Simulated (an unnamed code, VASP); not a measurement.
**GaCuSe2 in two plane-wave programs**

Aim: how closely do two programs agree when they are given the same cell, functional and k mesh? The cell is taken from a series of runs on this material, whose earlier steps may have relaxed, scaled, displaced or heated it; both programs get it as it stands.

Main program and level: unnamed code; plane waves, with VASP 6.6.1 beside it; PBE.

In doubt: one-shot GW on d or f shells is unsure (step 3), so the values of those runs are not to be relied on.

**1. Set-up**

Symmetry: I-42d, No. 122, tetragonal system. Conventional cell: a = 5.451 Å, b = 5.451 Å, c = 10.695 Å, α = 90.00°, β = 90.00°, γ = 90.00°. Nearest to Ga lie 4 Se at 2.37 Å. Cu has 4 Se at 2.32 Å nearest. Se has 2 Cu at 2.32 Å and 2 Ga at 2.37 Å nearest. Farther neighbours and most contacts between anions are not listed.

**2. VASP: G0W0 gap, PBE**

Quasiparticle shifts depend on high empty states and on the cores, so they are the hardest test of two PAW sets.

Lines of VASP's logs that name or quote its potential files are left out.

The run reads the wave functions of an earlier VASP run, which isn't shown here.

INCAR

```
SYSTEM = GaCuSe2
PREC = Accurate
ENCUT = 500
ISMEAR = 0
SIGMA = 0.01
LREAL = .FALSE.
GGA = PE
NBANDS = 704
LASPH = .TRUE.
ALGO = EVGW0
NELMGW = 1
ENCUTGW = 140
NOMEGA = 64
PRECFOCK = Fast
NBANDSGW = 64
LWAVE = .FALSE.
LCHARG = .FALSE.
```

POSCAR

```
GaCuSe2
1.0
   -2.7252635000      2.7252635000      5.3476100000
    2.7252635000     -2.7252635000      5.3476100000
    2.7252635000      2.7252635000     -5.3476100000
Ga Cu Se
2 2 4
Direct
    0.5000000000      0.5000000000      0.0000000000
    0.2500000000      0.7500000000      0.5000000000
    0.0000000000      0.0000000000      0.0000000000
    0.7500000000      0.2500000000      0.5000000000
    0.3750000000      0.3670206771      0.4920206771
    0.6329793229      0.1250000000      0.0079793229
    0.8750000000      0.8829793229      0.5079793229
    0.1170206771      0.6250000000      0.9920206771
```

KPOINTS

```
Automatic mesh
0
Gamma
4 4 4
0 0 0
```

Potentials, in the order of the species: Ga_d_GW, Cu_sv_GW and Se_GW (PBE family, release 64).

Command:

```console
$ mpirun -np 16 vasp_std
```

Numbers of over 12 decimals in the logs are rounded to 6 here.

The program printed:

```text
[banner, memory and clock lines left out]
running   16 mpi-ranks, on    1 nodes
 distrk:  each k-point on   16 cores,    1 groups
 distr:  one band on    1 cores,   16 groups

 POSCAR found type information on POSCAR GaCuSe
 POSCAR found :  3 types and       8 ions
|                                                                             |
|           W    W    AA    RRRRR   N    N  II  N    N   GGGG   !!!           |
|           W    W   A  A   R    R  NN   N  II  NN   N  G    G  !!!           |
|           W    W  A    A  R    R  N N  N  II  N N  N  G       !!!           |
|           W WW W  AAAAAA  RRRRR   N  N N  II  N  N N  G  GGG   !            |
|           WW  WW  A    A  R   R   N   NN  II  N   NN  G    G                |
|           W    W  A    A  R    R  N    N  II  N    N   GGGG   !!!           |
|                                                                             |
|     For optimal performance we recommend to set                             |
|       NCORE = 2 up to number-of-cores-per-socket                            |
|     NCORE specifies how many cores store one orbital (NPAR=cpu/NCORE).      |
|     This setting can greatly improve the performance of VASP for DFT.       |
|     The default, NCORE=1 might be grossly inefficient on modern             |
|     multi-core architectures or massively parallel machines. Do your [...]  |
|     Unfortunately you need to use the default for GW and RPA                |
|     calculations (for HF NCORE is supported but not extensively tested      |
|     yet).                                                                   |
|                                                                             |

|                                                                             |
|           W    W    AA    RRRRR   N    N  II  N    N   GGGG   !!!           |
|           W    W   A  A   R    R  NN   N  II  NN   N  G    G  !!!           |
|           W    W  A    A  R    R  N N  N  II  N N  N  G       !!!           |
|           W WW W  AAAAAA  RRRRR   N  N N  II  N  N N  G  GGG   !            |
|           WW  WW  A    A  R   R   N   NN  II  N   NN  G    G                |
|           W    W  A    A  R    R  N    N  II  N    N   GGGG   !!!           |
|                                                                             |
|     The default for ENCUTGWSOFT is different in this version of VASP.       |
|     please manually set ENCUTGWSOFT =140 in the INCAR file.                 |
|                                                                             |

 LDA part: xc-table for (Slater+PW92), standard interpolation
 found WAVECAR, reading the header
 POSCAR, INCAR and KPOINTS ok, starting setup
 FFT: planning ... GRIDC
 FFT: planning ... GRID_SOFT
 FFT: planning ... GRID
 reading WAVECAR
 the WAVECAR file was read successfully
 initial charge from wavefunction

 The Fermi energy was updated, please check that it is located mid-gap
 values below the HOMO (VB) or above the LUMO (CB) will cause erroneous energies
 E-fermi :   5.2699

 calculate exact exchange contribution
 the WAVEDER file was read successfully
|                                                                             |
|           W    W    AA    RRRRR   N    N  II  N    N   GGGG   !!!           |
|           W    W   A  A   R    R  NN   N  II  NN   N  G    G  !!!           |
|           W    W  A    A  R    R  N N  N  II  N N  N  G       !!!           |
|           W WW W  AAAAAA  RRRRR   N  N N  II  N  N N  G  GGG   !            |
|           WW  WW  A    A  R   R   N   NN  II  N   NN  G    G                |
|           W    W  A    A  R    R  N    N  II  N    N   GGGG   !!!           |
|                                                                             |
|     Automatic setting of frequency mesh for GW failed. Frequency mesh       |
|     properly not suitable for determining QP energies. Consider             |
|     increasing number of kpoints.                                           |
|                                                                             |

energies w=
    0.000    0.000    1.213    0.000    2.424    0.000    3.629    0.000
    4.827    0.000    6.015    0.000    7.192    0.000    8.355    0.000
    9.505    0.000   10.639    0.000   11.759    0.000   12.863    0.000
   13.953    0.000   15.028    0.000   16.089    0.000   17.138    0.000
   18.176    0.000   19.204    0.000   20.224    0.000   21.238    0.000
   22.247    0.000   23.253    0.000   24.259    0.000   25.266    0.000
   26.277    0.000   27.294    0.000   28.320    0.000   29.358    0.000
   30.410    0.000   31.479    0.000   32.570    0.000   33.685    0.000
   34.828    0.000   36.005    0.000   37.219    0.000   38.476    0.000
   39.782    0.000   41.145    0.000   42.570    0.000   44.067    0.000
   45.647    0.000   47.320    0.000   49.099    0.000   51.000    0.000
   53.042    0.000   55.245    0.000   57.635    0.000   60.243    0.000
   63.107    0.000   66.271    0.000   69.794    0.000   73.745    0.000
   78.214    0.000   83.318    0.000   89.210    0.000   96.090    0.000
  104.237    0.000  114.037    0.000  126.053    0.000  141.123    0.000
  160.572    0.000  186.604    0.000  223.191    0.000  278.287    0.000
 responsefunction array rank=     624
 LDA part: xc-table for (Slater+PW92), standard interpolation

 allocating   4 responsefunctions rank=   624
 shmem allocating  64 responsefunctions rank=   624
 response function shared by NCSHMEM nodes    1
 Doing            4  frequencies on each core in blocks of           64
NQ=   1    0.0000    0.0000    0.0000,
|.........|.........|.........|.........|.........|.........|.........|.........
 performed       4888000 updates of chi_q(r,r)
 total number of BLAS operations      15179.18 Gflops
NQ=   2    0.2500   -0.0000    0.0000,
|.........|.........|.........|.........|.........|.........|.........|.........
 performed      13651000 updates of chi_q(r,r)
 total number of BLAS operations      40501.95 Gflops
NQ=   3    0.5000   -0.0000    0.0000,
|.........|.........|.........|.........|.........|.........|.........|.........
 performed      20882000 updates of chi_q(r,r)
 total number of BLAS operations      61051.87 Gflops
NQ=   4    0.2500    0.2500    0.0000,
|.........|.........|.........|.........|.........|.........|.........|.........
 performed      28924000 updates of chi_q(r,r)
 total number of BLAS operations      83676.96 Gflops
NQ=   5    0.5000    0.2500    0.0000,
|.........|.........|.........|.........|.........|.........|.........|.........
 performed      38408000 updates of chi_q(r,r)
 total number of BLAS operations     110900.74 Gflops
NQ=   6   -0.2500    0.2500    0.0000,
|.........|.........|.........|.........|.........|.........|.........|.........
 performed      45729000 updates of chi_q(r,r)
 total number of BLAS operations     131359.10 Gflops
NQ=   7    0.5000    0.5000    0.0000,
|.........|.........|.........|.........|.........|.........|.........|.........
 performed      51518000 updates of chi_q(r,r)
 total number of BLAS operations     148481.04 Gflops
NQ=   8    0.2500    0.2500    0.2500,
|.........|.........|.........|.........|.........|.........|.........|.........
 performed      56676000 updates of chi_q(r,r)
 total number of BLAS operations     163338.71 Gflops
NQ=   9   -0.2500    0.2500    0.2500,
|.........|.........|.........|.........|.........|.........|.........|.........
 performed      63997000 updates of chi_q(r,r)
 total number of BLAS operations     184074.94 Gflops
NQ=  10    0.5000    0.5000    0.2500,
|.........|.........|.........|.........|.........|.........|.........|.........
 performed      71318000 updates of chi_q(r,r)
 total number of BLAS operations     205301.96 Gflops
NQ=  11   -0.2500    0.5000    0.2500,
|.........|.........|.........|.........|.........|.........|.........|.........
 performed      80081000 updates of chi_q(r,r)
 total number of BLAS operations     229871.99 Gflops
NQ=  12   -0.2500   -0.2500    0.2500,
|.........|.........|.........|.........|.........|.........|.........|.........
 performed      85960000 updates of chi_q(r,r)
 total number of BLAS operations     246693.13 Gflops
NQ=  13    0.5000    0.5000    0.5000,
|.........|.........|.........|.........|.........|.........|.........|.........
 performed      90848000 updates of chi_q(r,r)
 total number of BLAS operations     260678.52 Gflops
 resolving degeneracies of screened two electron integrals

 calculate QP shifts <psi_nk| G(iteration)W_0 |psi_nk>: iteration 1
 entering main loop
```

OUTCAR, selected parts (step 2):

```text
ion  position               nearest neighbor table
   1  0.500  0.500  0.000-   7 2.37   6 2.37   8 2.37   5 2.37
   2  0.250  0.750  0.500-   6 2.37   5 2.37   7 2.37   8 2.37
   3  0.000  0.000  0.000-   5 2.32   6 2.32   7 2.32   8 2.32
   4  0.750  0.250  0.500-   5 2.32   6 2.32   7 2.32   8 2.32
   5  0.375  0.367  0.492-   3 2.32   4 2.32   1 2.37   2 2.37
   6  0.633  0.125  0.008-   3 2.32   4 2.32   1 2.37   2 2.37
   7  0.875  0.883  0.508-   3 2.32   4 2.32   2 2.37   1 2.37
   8  0.117  0.625  0.992-   3 2.32   4 2.32   2 2.37   1 2.37

  LATTYP: Found a body centered tetragonal cell.
 ALAT       =     5.4505270000
 C/A-ratio  =     1.9622359453

 Subroutine GETGRP returns: Found  8 space group operations
 (whereof  4 operations were pure point group operations)

The static configuration has the point symmetry S_4 .
 The point group associated with its full space group is D_2d.

 Found     13 irreducible k-points:

   k-points           NKPTS =     13   k-points in BZ     NKDIM =     64   number of bands    NBANDS=    704

   dimension x,y,z NGX =    48 NGY =   48 NGZ =   48
   dimension x,y,z NGXF=    96 NGYF=   96 NGZF=   96

   ENCUT  =  500.0 eV  36.75 Ry    6.06 a.u.  12.02 12.02 12.02*2*pi/ulx,y,z

   NELECT =      88.0000    total number of electrons

  energy-cutoff  :      500.00
  volume of cell :      158.87
      direct lattice vectors                 reciprocal lattice vectors
    -2.725263500  2.725263500  5.347610000     0.000000000  0.183468498  0.093499713
     2.725263500 -2.725263500  5.347610000     0.183468498  0.000000000  0.093499713
     2.725263500  2.725263500 -5.347610000     0.183468498  0.183468498  0.000000000

 k-points in reciprocal lattice and weights: Automatic mesh
   0.00000000  0.00000000  0.00000000       0.016
   0.25000000 -0.00000000  0.00000000       0.125
   0.50000000 -0.00000000  0.00000000       0.062
   0.25000000  0.25000000  0.00000000       0.125
   0.50000000  0.25000000  0.00000000       0.250
  -0.25000000  0.25000000  0.00000000       0.062
   0.50000000  0.50000000  0.00000000       0.031
   0.25000000  0.25000000  0.25000000       0.031
  -0.25000000  0.25000000  0.25000000       0.062
   0.50000000  0.50000000  0.25000000       0.062
  -0.25000000  0.50000000  0.25000000       0.125
  -0.25000000 -0.25000000  0.25000000       0.031
   0.50000000  0.50000000  0.50000000       0.016

 E-fermi :   5.2699

 QP shifts <psi_nk| G(iteration)W_0 |psi_nk>: iteration 1
 for sc-GW calculations column KS-energies equals QP-energies in previous step
 and V_xc(KS)=  KS-energies - (<T + V_ion + V_H > + <T+V_H+V_ion>^1  + <V_x>^1)
 k-point   1 :       0.0000    0.0000    0.0000
  band No.  KS-energies  QP-energies   sigma(KS)   V_xc(KS)     V^pw_x(r,r')   Z            occupation Imag(sigma)
    ...
     41       3.0262       2.3225     -28.0395     -27.0318     -35.2190       0.6983       2.0000       0.8435
     42       4.8742       4.2509     -21.2870     -20.4590     -24.8061       0.7527       2.0000       0.4258
     43       4.8742       4.2509     -21.2870     -20.4590     -24.8061       0.7527       2.0000       0.4258
     44       5.0023       4.3671     -21.5977     -20.7540     -25.2149       0.7528       2.0000       0.4323
     45       5.5374       5.9948     -10.9979     -11.5664      -7.5807       0.8044       0.0000      -0.2763
     46       6.6540       6.8173     -11.3358     -11.5395      -8.2897       0.8019       0.0000      -0.3066
     47       7.1286       7.4923     -12.9849     -13.4444      -9.9149       0.7917       0.0000      -0.3179
     48       8.9752       9.3278     -10.5194     -10.9603      -6.4163       0.7997       0.0000      -0.4325
    ...

 k-point   2 :       0.2500   -0.0000    0.0000
  band No.  KS-energies  QP-energies   sigma(KS)   V_xc(KS)     V^pw_x(r,r')   Z            occupation Imag(sigma)
    ...
     41       3.1831       2.4779     -26.0141     -25.0225     -32.3126       0.7112       2.0000       0.7589
     42       3.7474       3.1430     -24.3520     -23.5196     -29.5849       0.7261       2.0000       0.6316
     43       4.2493       3.5894     -21.6446     -20.7586     -25.6952       0.7448       2.0000       0.5026
     44       4.6872       4.0348     -21.5994     -20.7286     -25.4222       0.7492       2.0000       0.4642
     45       6.8977       7.3263     -12.2935     -12.8328      -9.0488       0.7947       0.0000      -0.3028
     46       7.5466       7.9256     -12.0645     -12.5411      -8.6632       0.7954       0.0000      -0.3524
     47       7.7077       7.9644     -11.3136     -11.6346      -7.8875       0.7997       0.0000      -0.3582
     48       8.3104       8.6319     -10.9749     -11.3763      -7.1979       0.8009       0.0000      -0.3871
    ...

 k-point   3 :       0.5000   -0.0000    0.0000
  band No.  KS-energies  QP-energies   sigma(KS)   V_xc(KS)     V^pw_x(r,r')   Z            occupation Imag(sigma)
    ...
     41       3.3795       2.6711     -22.9586     -21.9881     -27.9496       0.7300       2.0000       0.6322
     42       3.4652       2.7642     -24.6415     -23.6673     -30.4067       0.7195       2.0000       0.7036
     43       3.5825       2.8914     -24.6067     -23.6490     -30.1772       0.7216       2.0000       0.6735
     44       4.2638       3.5766     -22.2531     -21.3248     -26.6681       0.7403       2.0000       0.5402
     45       7.4929       8.0220     -12.0647     -12.7320      -8.4209       0.7929       0.0000      -0.3640
     46       7.7346       8.2125     -11.4894     -12.0901      -7.7213       0.7957       0.0000      -0.3837
     47       8.1945       8.4803     -10.1908     -10.5466      -6.2860       0.8033       0.0000      -0.3963
     48       9.2201       9.4994     -10.2895     -10.6360      -6.3180       0.8059       0.0000      -0.4160
    ...

 k-point   4 :       0.2500    0.2500    0.0000
  band No.  KS-energies  QP-energies   sigma(KS)   V_xc(KS)     V^pw_x(r,r')   Z            occupation Imag(sigma)
    ...
     41       3.3086       2.5843     -24.6875     -23.6795     -30.5398       0.7186       2.0000       0.7267
     42       3.5972       2.8875     -24.4510     -23.4677     -30.0434       0.7217       2.0000       0.6772
     43       4.4209       3.7547     -22.0302     -21.1352     -26.1528       0.7443       2.0000       0.4996
     44       4.4643       3.7901     -21.8847     -20.9799     -25.9676       0.7451       2.0000       0.4979
     45       6.4911       6.9280     -11.4164     -11.9631      -7.9824       0.7991       0.0000      -0.3093
     46       7.1196       7.4940     -12.2508     -12.7219      -9.0232       0.7949       0.0000      -0.3266
     47       7.7855       8.0534     -10.6094     -10.9426      -6.9105       0.8038       0.0000      -0.3653
     48       7.9096       8.1551     -10.4856     -10.7908      -6.7778       0.8043       0.0000      -0.3699
    ...

[... 4 further parts left out ...]
```

This run has no spin polarisation, so a moment on Cu, if there is one, isn't seen.

**Going back to the frequency grid**

The log of VASP's run of step 2 flags a fault:

```text
 -----------------------------------------------------------------------------
|                                                                             |
|           W    W    AA    RRRRR   N    N  II  N    N   GGGG   !!!           |
|           W    W   A  A   R    R  NN   N  II  NN   N  G    G  !!!           |
|           W    W  A    A  R    R  N N  N  II  N N  N  G       !!!           |
|           W WW W  AAAAAA  RRRRR   N  N N  II  N  N N  G  GGG   !            |
|           WW  WW  A    A  R   R   N   NN  II  N   NN  G    G                |
|           W    W  A    A  R    R  N    N  II  N    N   GGGG   !!!           |
|                                                                             |
|     Automatic setting of frequency mesh for GW failed. Frequency mesh       |
|     properly not suitable for determining QP energies. Consider             |
|     increasing number of kpoints.                                           |
|                                                                             |
 -----------------------------------------------------------------------------
```

With NOMEGA = 64 and the range left to VASP, the grid reaches 278 eV, and near 10 eV its points lie 1.13 eV apart. Its first step, 1.21 eV, is too large beside a starting gap of 0.54 eV. The warning suggests more k points, but the grid itself can be refined on the same mesh. Unless CSHIFT is set, fewer frequencies also mean a wider broadening of the response, and a wide broadening shifts the quasiparticle levels.

The rerun takes more frequencies, sets the end of the grid's dense part (OMEGAMAX), and fixes CSHIFT so that grid and broadening can be tested one at a time. After a fresh ground state and empty bands, the GW step runs with these changes:

```diff
-NOMEGA = 64
+NOMEGA = 384
+MAXMEM = 1400
+OMEGAMAX = 30
+CSHIFT = 0.2
```

MAXMEM only caps each rank's memory. Started by `mpirun -np 32 vasp_std`, it gives these band edges in OUTCAR:

```text
 k-point   1 :       0.0000    0.0000    0.0000
  band No.  KS-energies  QP-energies   sigma(KS)   V_xc(KS)     V^pw_x(r,r')   Z            occupation Imag(sigma)
    ...
     44       5.0022       4.5705     -21.3603     -20.7540     -25.2145       0.7122       2.0000       0.0532
     45       5.5374       5.8147     -11.2035     -11.5664      -7.5807       0.7639       0.0000      -0.0471
```

The series that tests it:

| run | NOMEGA | OMEGAMAX (eV) | CSHIFT (eV) | spacing near 10 eV (eV) | grid warning | gap (eV) |
| --- | --- | --- | --- | --- | --- | --- |
| first run | 64 | default | default | 1.13 | yes | 1.628 |
| the same again | 64 | default | default | 1.13 | yes | 1.627 |
| test | 192 | 30 | 0.4 | 0.20 | no | 1.301 |
| test | 192 | 30 | 0.2 | 0.20 | no | 1.250 |
| rerun | 384 | 30 | 0.2 | 0.15 | no | 1.244 |
| test | 384 | 30 | 0.1 | 0.15 | no | 1.221 |

Doubling the grid from 192 to 384 points moves the gap by 6 meV, and the warning is gone. Halving the broadening from 0.4 to 0.2 eV moves it by 51 meV, and halving it again by 24 meV. That leaves about 0.06 eV of doubt from the frequency integration. Differences are taken before rounding. The first run was on 16 MPI ranks of AMD EPYC 9R14 (Zen 4), shared host. The new runs used another build of VASP 6.6.1, on 32 MPI ranks of AMD EPYC (Zen 5) in a virtual machine, shared host.

The quasiparticle gap on this mesh is 1.24 eV, not 1.63 eV: the first grid put it 0.38 eV (31 %) too high. Anything else that rests on VASP's first quasiparticle levels still carries the first grid's error. The reruns keep the bands, response cutoff and k mesh of the first, so they say nothing about convergence in those.

(Part 1 of 2 ends here.)

[Lines on the potential files, build, host, timing and source positions are cut from VASP's logs without a mark.]

[Logs are printed without paths, hosts, clocks, repeated set-up lines and the standing remarks that a program may print on its own settings, such as how far it seeks lower states.]

[Hosts, paths, dates, database ids (printed as entryN), source tags and the programs' standing remarks are cut or masked in the printed files.]

[VASP runs that did not converge can be left out without a line of their own.]
